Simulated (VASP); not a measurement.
# BRu16 (a cell with a defect) in VASP: single point with PBE

Aim: the single point of BRu16 (a cell with a defect) with PBE.

Everything below comes from runs of VASP 6.6.1. Logs are shortened: lines on timing, memory, paths and dates and some standing lists are left out, and cuts for length are marked.

## (1) The cell of the first run

The cell holds a defect, 17 atoms: a = 5.483 Å, b = 5.483 Å, c = 8.709 Å, α = 90.00°, β = 90.00°, γ = 120.00°.

## (2) Single point, PBE

File INCAR:

```
SYSTEM = BRu16
PREC = Accurate
ENCUT = 420
EDIFF = 1E-6
ISMEAR = -1
SIGMA = 0.5
LREAL = .FALSE.
LASPH = .TRUE.
NELM = 120
ALGO = Normal
ISIF = 2
LWAVE = .FALSE.
LCHARG = .FALSE.
GGA = PE
NBANDS = 128
GGA_COMPAT = .FALSE.
```

File KPOINTS:

```
Automatic mesh
0
G
  4 4 2
  0 0 0
```

File POSCAR:

```
BRu16
1.0
    5.4830553700      0.0000000600      0.0000000000
   -2.7415277300      4.7484652100      0.0000000000
    0.0000000000      0.0000000000      8.7086425000
Ru B
16 1
Direct
    0.1668714350      0.3336644410      0.1231886600
    0.3243898174      0.1487573246      0.3657588424
    0.1486081604      0.3245408617      0.6330218516
    0.3335152662      0.1670133285      0.8756000720
    0.1668265048      0.8336333562      0.1143441128
    0.3243853717      0.6760938195      0.3657702105
    0.1668308824      0.8336537839      0.6276034411
    0.3335169154      0.6669506546      0.8755977754
    0.6668116273      0.3336665406      0.1231865931
    0.8334975424      0.1669861555      0.3711802385
    0.6759453072      0.3245334843      0.6330251816
    0.8334934015      0.1669610948      0.8844422078
    0.6668029050      0.8335933370      0.1231883155
    0.8517273208      0.6760982353      0.3657661915
    0.6759496817      0.8518777711      0.6330143877
    0.8334508917      0.6669498059      0.8755990385
    0.5001643736      0.5003005950      0.4993916101
```

Potentials or basis: VASP PAW PBE potentials, release 64 (Ru_pv, B).

Started as:

```console
$ cat potpaw_PBE.64/Ru_pv/POTCAR potpaw_PBE.64/B/POTCAR > POTCAR
$ mpirun -np 1 vasp_std > vasp.out
```

OUTCAR:

```text
SYSTEM = BRu16
   PREC = Accurate
   ENCUT = 420
   EDIFF = 1E-6
   ISMEAR = -1
   LREAL = .FALSE.
   LASPH = .TRUE.
   NELM = 120
   ISIF = 2
   GGA = PE

 ion  position               nearest neighbor table
   1  0.167  0.334  0.123-  12 2.61   2 2.67   6 2.67   8 2.67   4 2.67  10 2.68  13 2.74   9 2.74
                             9 2.74  13 2.74   5 2.74   5 2.74
   2  0.324  0.149  0.366-  17 2.03  14 2.59   6 2.59   5 2.65   1 2.67   9 2.67   7 2.73  10 2.74
                            10 2.74  11 2.86   3 2.86   6 2.89  14 2.89
   3  0.149  0.325  0.633-  17 2.03  11 2.59  15 2.59  12 2.65   8 2.67   4 2.67  10 2.73   7 2.74
                             7 2.74   6 2.86   2 2.86  15 2.89  11 2.89
   4  0.334  0.167  0.876-   5 2.61  11 2.67   3 2.67   9 2.67   1 2.67   7 2.68  16 2.74   8 2.74
                             8 2.74  16 2.74  12 2.74  12 2.74
   5  0.167  0.834  0.114-  16 2.61   8 2.61   4 2.61  14 2.65   2 2.65   6 2.65   9 2.74   1 2.74
                            13 2.74  13 2.74   1 2.74   9 2.74
   6  0.324  0.676  0.366-  17 2.03  14 2.59   2 2.59   5 2.65  13 2.67   1 2.67   7 2.73  10 2.74
                            10 2.74  15 2.86   3 2.86   2 2.89  14 2.89
   7  0.167  0.834  0.628-   4 2.68  16 2.68   8 2.68   6 2.73  14 2.73   2 2.73  15 2.74  11 2.74
                             3 2.74   3 2.74  11 2.74  15 2.74
   8  0.334  0.667  0.876-   5 2.61   3 2.67  15 2.67  13 2.67   1 2.67   7 2.68  16 2.74   4 2.74
                             4 2.74  16 2.74  12 2.74  12 2.74
   9  0.667  0.334  0.123-  12 2.61   2 2.67  14 2.67  16 2.67   4 2.67  10 2.68  13 2.74   1 2.74
                             1 2.74  13 2.74   5 2.74   5 2.74
  10  0.833  0.167  0.371-   9 2.68   1 2.68  13 2.68  15 2.73  11 2.73   3 2.73   2 2.74  14 2.74
                             6 2.74   6 2.74  14 2.74   2 2.74
  11  0.676  0.325  0.633-  17 2.03  15 2.59   3 2.59  12 2.65  16 2.67   4 2.67  10 2.73   7 2.74
                             7 2.74  14 2.86   2 2.86   3 2.89  15 2.89
  12  0.833  0.167  0.884-  13 2.61   1 2.61   9 2.61  15 2.65  11 2.65   3 2.65  16 2.74   8 2.74
                             4 2.74   4 2.74   8 2.74  16 2.74
  13  0.667  0.834  0.123-  12 2.61  14 2.67   6 2.67   8 2.67  16 2.67  10 2.68   1 2.74   9 2.74
                             9 2.74   1 2.74   5 2.74   5 2.74
  14  0.852  0.676  0.366-  17 2.03   6 2.59   2 2.59   5 2.65  13 2.67   9 2.67   7 2.73  10 2.74
                            10 2.74  15 2.86  11 2.86   2 2.89   6 2.89
  15  0.676  0.852  0.633-  17 2.03  11 2.59   3 2.59  12 2.65  16 2.67   8 2.67  10 2.73   7 2.74
                             7 2.74   6 2.86  14 2.86   3 2.89  11 2.89
  16  0.833  0.667  0.876-   5 2.61  11 2.67  15 2.67   9 2.67  13 2.67   7 2.68   8 2.74   4 2.74
                             4 2.74   8 2.74  12 2.74  12 2.74
  17  0.500  0.500  0.499-   2 2.03  11 2.03   3 2.03  14 2.03   6 2.03  15 2.03

  LATTYP: Found a hexagonal cell.
 ALAT       =     5.4830553700
 C/A-ratio  =     1.5882827935

  Lattice vectors:

 A1 = (   5.4830553700,   0.0000000600,   0.0000000000)
 A2 = (  -2.7415277300,   4.7484652100,   0.0000000000)
 A3 = (   0.0000000000,   0.0000000000,   8.7086425000)

Analysis of symmetry for initial positions (statically):
[... 167 lines left out ...]
   IALGO  =     38    algorithm
   IMIX   =      4    mixing-type and parameters
     AMIX     =   0.40;   BMIX     =  1.00
     AMIX_MAG =   1.60;   BMIX_MAG =  1.00
  volume/ion in A,a.u.               =      13.34        90.01
  Fermi-wavevector in a.u.,A,eV,Ry     =   1.637726  3.094854 36.492833  2.682148
  Thomas-Fermi vector in A             =   2.728818
   LORBIT       =      0    0 simple, 1 ext, 2 COOP (PROOUT), +10 PAW based schemes
   GGA     = PE    functional components
   LHFCALC =     F    Hartree Fock is set to
   AEXX    =    0.0000 exact exchange contribution
   IVDW    =     0    specifies the selected vdW correction
   LEPSILON=     F    determine dielectric tensor
   LRPA    =     F    only Hartree local field effects (RPA)
 non-spin polarized calculation
  energy-cutoff  :      420.00
  volume of cell :      226.74
 maximum number of plane-waves:      4450
 NGX is ok and might be reduce to    40
   NGX = 19   NGY = 19   NGZ = 29

 number of electron     227.0000037 magnetization

 Free energy of the ion-electron system (eV)
  ---------------------------------------------------
  ext. energy  EPLUGINS =         0.00000000
  ---------------------------------------------------
  free energy    TOTEN  =      -160.11803890 eV

  energy without entropy =     -146.78489947  energy(sigma->0) =     -153.45146918

 E-fermi :  12.5240     XC(G=0): -13.9645

 val. band max:       12.5185401446   @ k =   0.5000   0.0000   0.5000
 cond. band min:      12.5463309956   @ k =   0.5000   0.5000   0.0000
 fundamental gap:      0.0277908509
 Fermi energy:        12.5239981479

 k-point     1 :       0.0000    0.0000    0.0000
  band No.  band energies     occupation
      1     -31.1072      2.00000
      2     -31.0596      2.00000
      3     -31.0199      2.00000
      4     -30.9454      2.00000
      5     -30.9453      2.00000
      6     -30.9430      2.00000
[... 2549 lines left out ...]
    124      13.2752      0.36413
    125      13.3272      0.33416
 [bands above 125 left out]

------------------------ aborting loop because EDIFF is reached ----------------------------------------

  FORCE on cell =-STRESS in cart. coord.  units (eV):
  Direction    XX          YY          ZZ          XY          YZ          ZX
  --------------------------------------------------------------------------------------
  -------------------------------------------------------------------------------------
  Total       13.0455080     13.0474898     15.4729811     -0.0011018      0.0010950      0.0016532
  in kB       92.1818076     92.1958115    109.3347512     -0.0077853      0.0077371      0.0116815
  external PRESSURE =      97.9041234 kB  Pullay stress =       0.0000000 kB

 VOLUME and BASIS-vectors are now :
 -----------------------------------------------------------------------------
  energy-cutoff  :      420.00
  volume of cell :      226.74
      direct lattice vectors                 reciprocal lattice vectors
     5.483055370  0.000000060  0.000000000     0.182380065  0.105297182  0.000000000
    -2.741527730  4.748465210  0.000000000    -0.000000002  0.210594360  0.000000000
     0.000000000  0.000000000  8.708642500     0.000000000  0.000000000  0.114828459

 POSITION                                       TOTAL-FORCE (eV/Angst)
 -----------------------------------------------------------------------------------
      0.00022      1.58439      1.07281        -0.001145     -0.000640     -0.002355
      1.37082      0.70637      3.18526        -0.000246     -0.045852     -0.019708
     -0.07491      1.54107      5.51276        -0.039293     -0.022913      0.019816
      1.37081      0.79306      7.62529        -0.000011     -0.001251      0.001899
     -1.37071      3.95848      0.99578         0.000177      0.000270     -0.019766
     -0.07491      3.21041      3.18536        -0.039429      0.022813     -0.020177
[... 9 lines left out ...]
      2.74140      3.16699      7.62528         0.001232      0.000820      0.002278
      1.37084      2.37566      4.34902        -0.000219      0.000253      0.000259
 -----------------------------------------------------------------------------------
    total drift:                                0.000094     -0.000020      0.000101

  FREE ENERGIE OF THE ION-ELECTRON SYSTEM (eV)
  ---------------------------------------------------
  free  energy   TOTEN  =      -160.1180388959 eV

  energy  without entropy=     -146.7848994672  energy(sigma->0) =     -153.45146918
```

Wall time 30 min (1 thread of AMD EPYC 7R43 (Zen 3), shared host); peak memory 0.42 GiB.

Results:

```yaml
Free_energy: -160.1180 eV
Pressure: 9.8 GPa
Largest_force: 0.050 eV/Å
Band_gap_on_the_k_mesh: zero (an odd number of electrons rules out a gap without spin polarisation)
```

Forces on the atoms (eV/Å):
```
Ru  -0.001 -0.001 -0.002
Ru   0.000 -0.046 -0.020
Ru  -0.039 -0.023  0.020
Ru   0.000 -0.001  0.002
Ru   0.000  0.000 -0.020
Ru  -0.039  0.023 -0.020
Ru   0.001  0.000  0.014
Ru  -0.001  0.001  0.002
Ru   0.001 -0.001 -0.002
Ru   0.000  0.000 -0.014
Ru   0.039 -0.023  0.020
Ru   0.000  0.000  0.019
Ru   0.000  0.002 -0.002
Ru   0.039  0.023 -0.020
Ru   0.000  0.045  0.020
Ru   0.001  0.001  0.002
B    0.000  0.000  0.000
```

Levels at points of the mesh, in eV from the Fermi level:
| k point | band 112 | band 113 | band 114 | band 115 | band 116 | band 117 |
| --- | --- | --- | --- | --- | --- | --- |
| (0.00, 0.00, 0.00) | 0.41 | 0.45 | 0.45 | 0.94 | 0.94 | 0.97 |
| (0.50, 0.00, 0.00) | -0.74 | -0.55 | -0.37 | -0.11 | 0.02 | 0.26 |
| (0.00, 0.50, 0.00) | -0.74 | -0.55 | -0.37 | -0.11 | 0.02 | 0.26 |
| (0.50, 0.50, 0.00) | -0.74 | -0.55 | -0.37 | -0.11 | 0.02 | 0.26 |
| (0.00, 0.00, 0.50) | 0.61 | 0.66 | 0.66 | 0.83 | 0.83 | 0.84 |
| (0.50, 0.00, 0.50) | -0.43 | -0.41 | -0.37 | -0.36 | -0.23 | -0.14 |
| (0.00, 0.50, 0.50) | -0.43 | -0.41 | -0.37 | -0.36 | -0.23 | -0.14 |
| (0.50, 0.50, 0.50) | -0.43 | -0.41 | -0.37 | -0.36 | -0.23 | -0.14 |

Caveat: the k points lie up to 0.36 Å⁻¹ apart, too coarse for converged energies and pressures of a metal; so wide a smearing shifts energies and pressures.

The «fundamental gap» in VASP's log is the distance between the sampled levels on either side of the Fermi energy, which even a metal has on a finite mesh.

A second look at the settings:

There is a warning in the output of the VASP run above:

```
Your highest band is occupied at some k-points! Unless you are
performing a calculation for an insulator or semiconductor, without
unoccupied bands, you have included TOO FEW BANDS!! Please increase
the parameter NBANDS in file INCAR to ensure that the highest band
is unoccupied at all k-points. It is always recommended to include
a few unoccupied bands to accelerate the convergence of
molecular-dynamics runs (even for insulators or semiconductors),
since the presence of unoccupied bands improves wavefunction
prediction and helps to suppress 'band-crossings'.
```

With 128 bands the highest one wasn't always empty. A run without an empty band can't tell whether further states should be occupied, and if they should, its results are off.

So the calculation was run again with this line in the INCAR, and nothing else changed:

```
NBANDS = 180
```

The warning no longer appears.

|  | first run | second run |
| --- | --- | --- |
| energy per atom, σ → 0 (eV) | -9.0266 | -9.0104 |
| pressure (GPa) | 9.79 | 10.69 |
| largest force on an atom (eV/Å) | 0.050 | 0.017 |

With the change the energy per atom rises by 0.0162 eV and the pressure rises by 0.90 GPa. As far as this setting goes, the second run's values are the better ones. The other settings and the input cell are as before, and weren't tested.

Both runs used VASP 6.6.1, the later one in a build with local bug fixes that don't change this comparison. The second took 13 min on one core of an Intel Xeon Platinum 8375C, on a shared host.
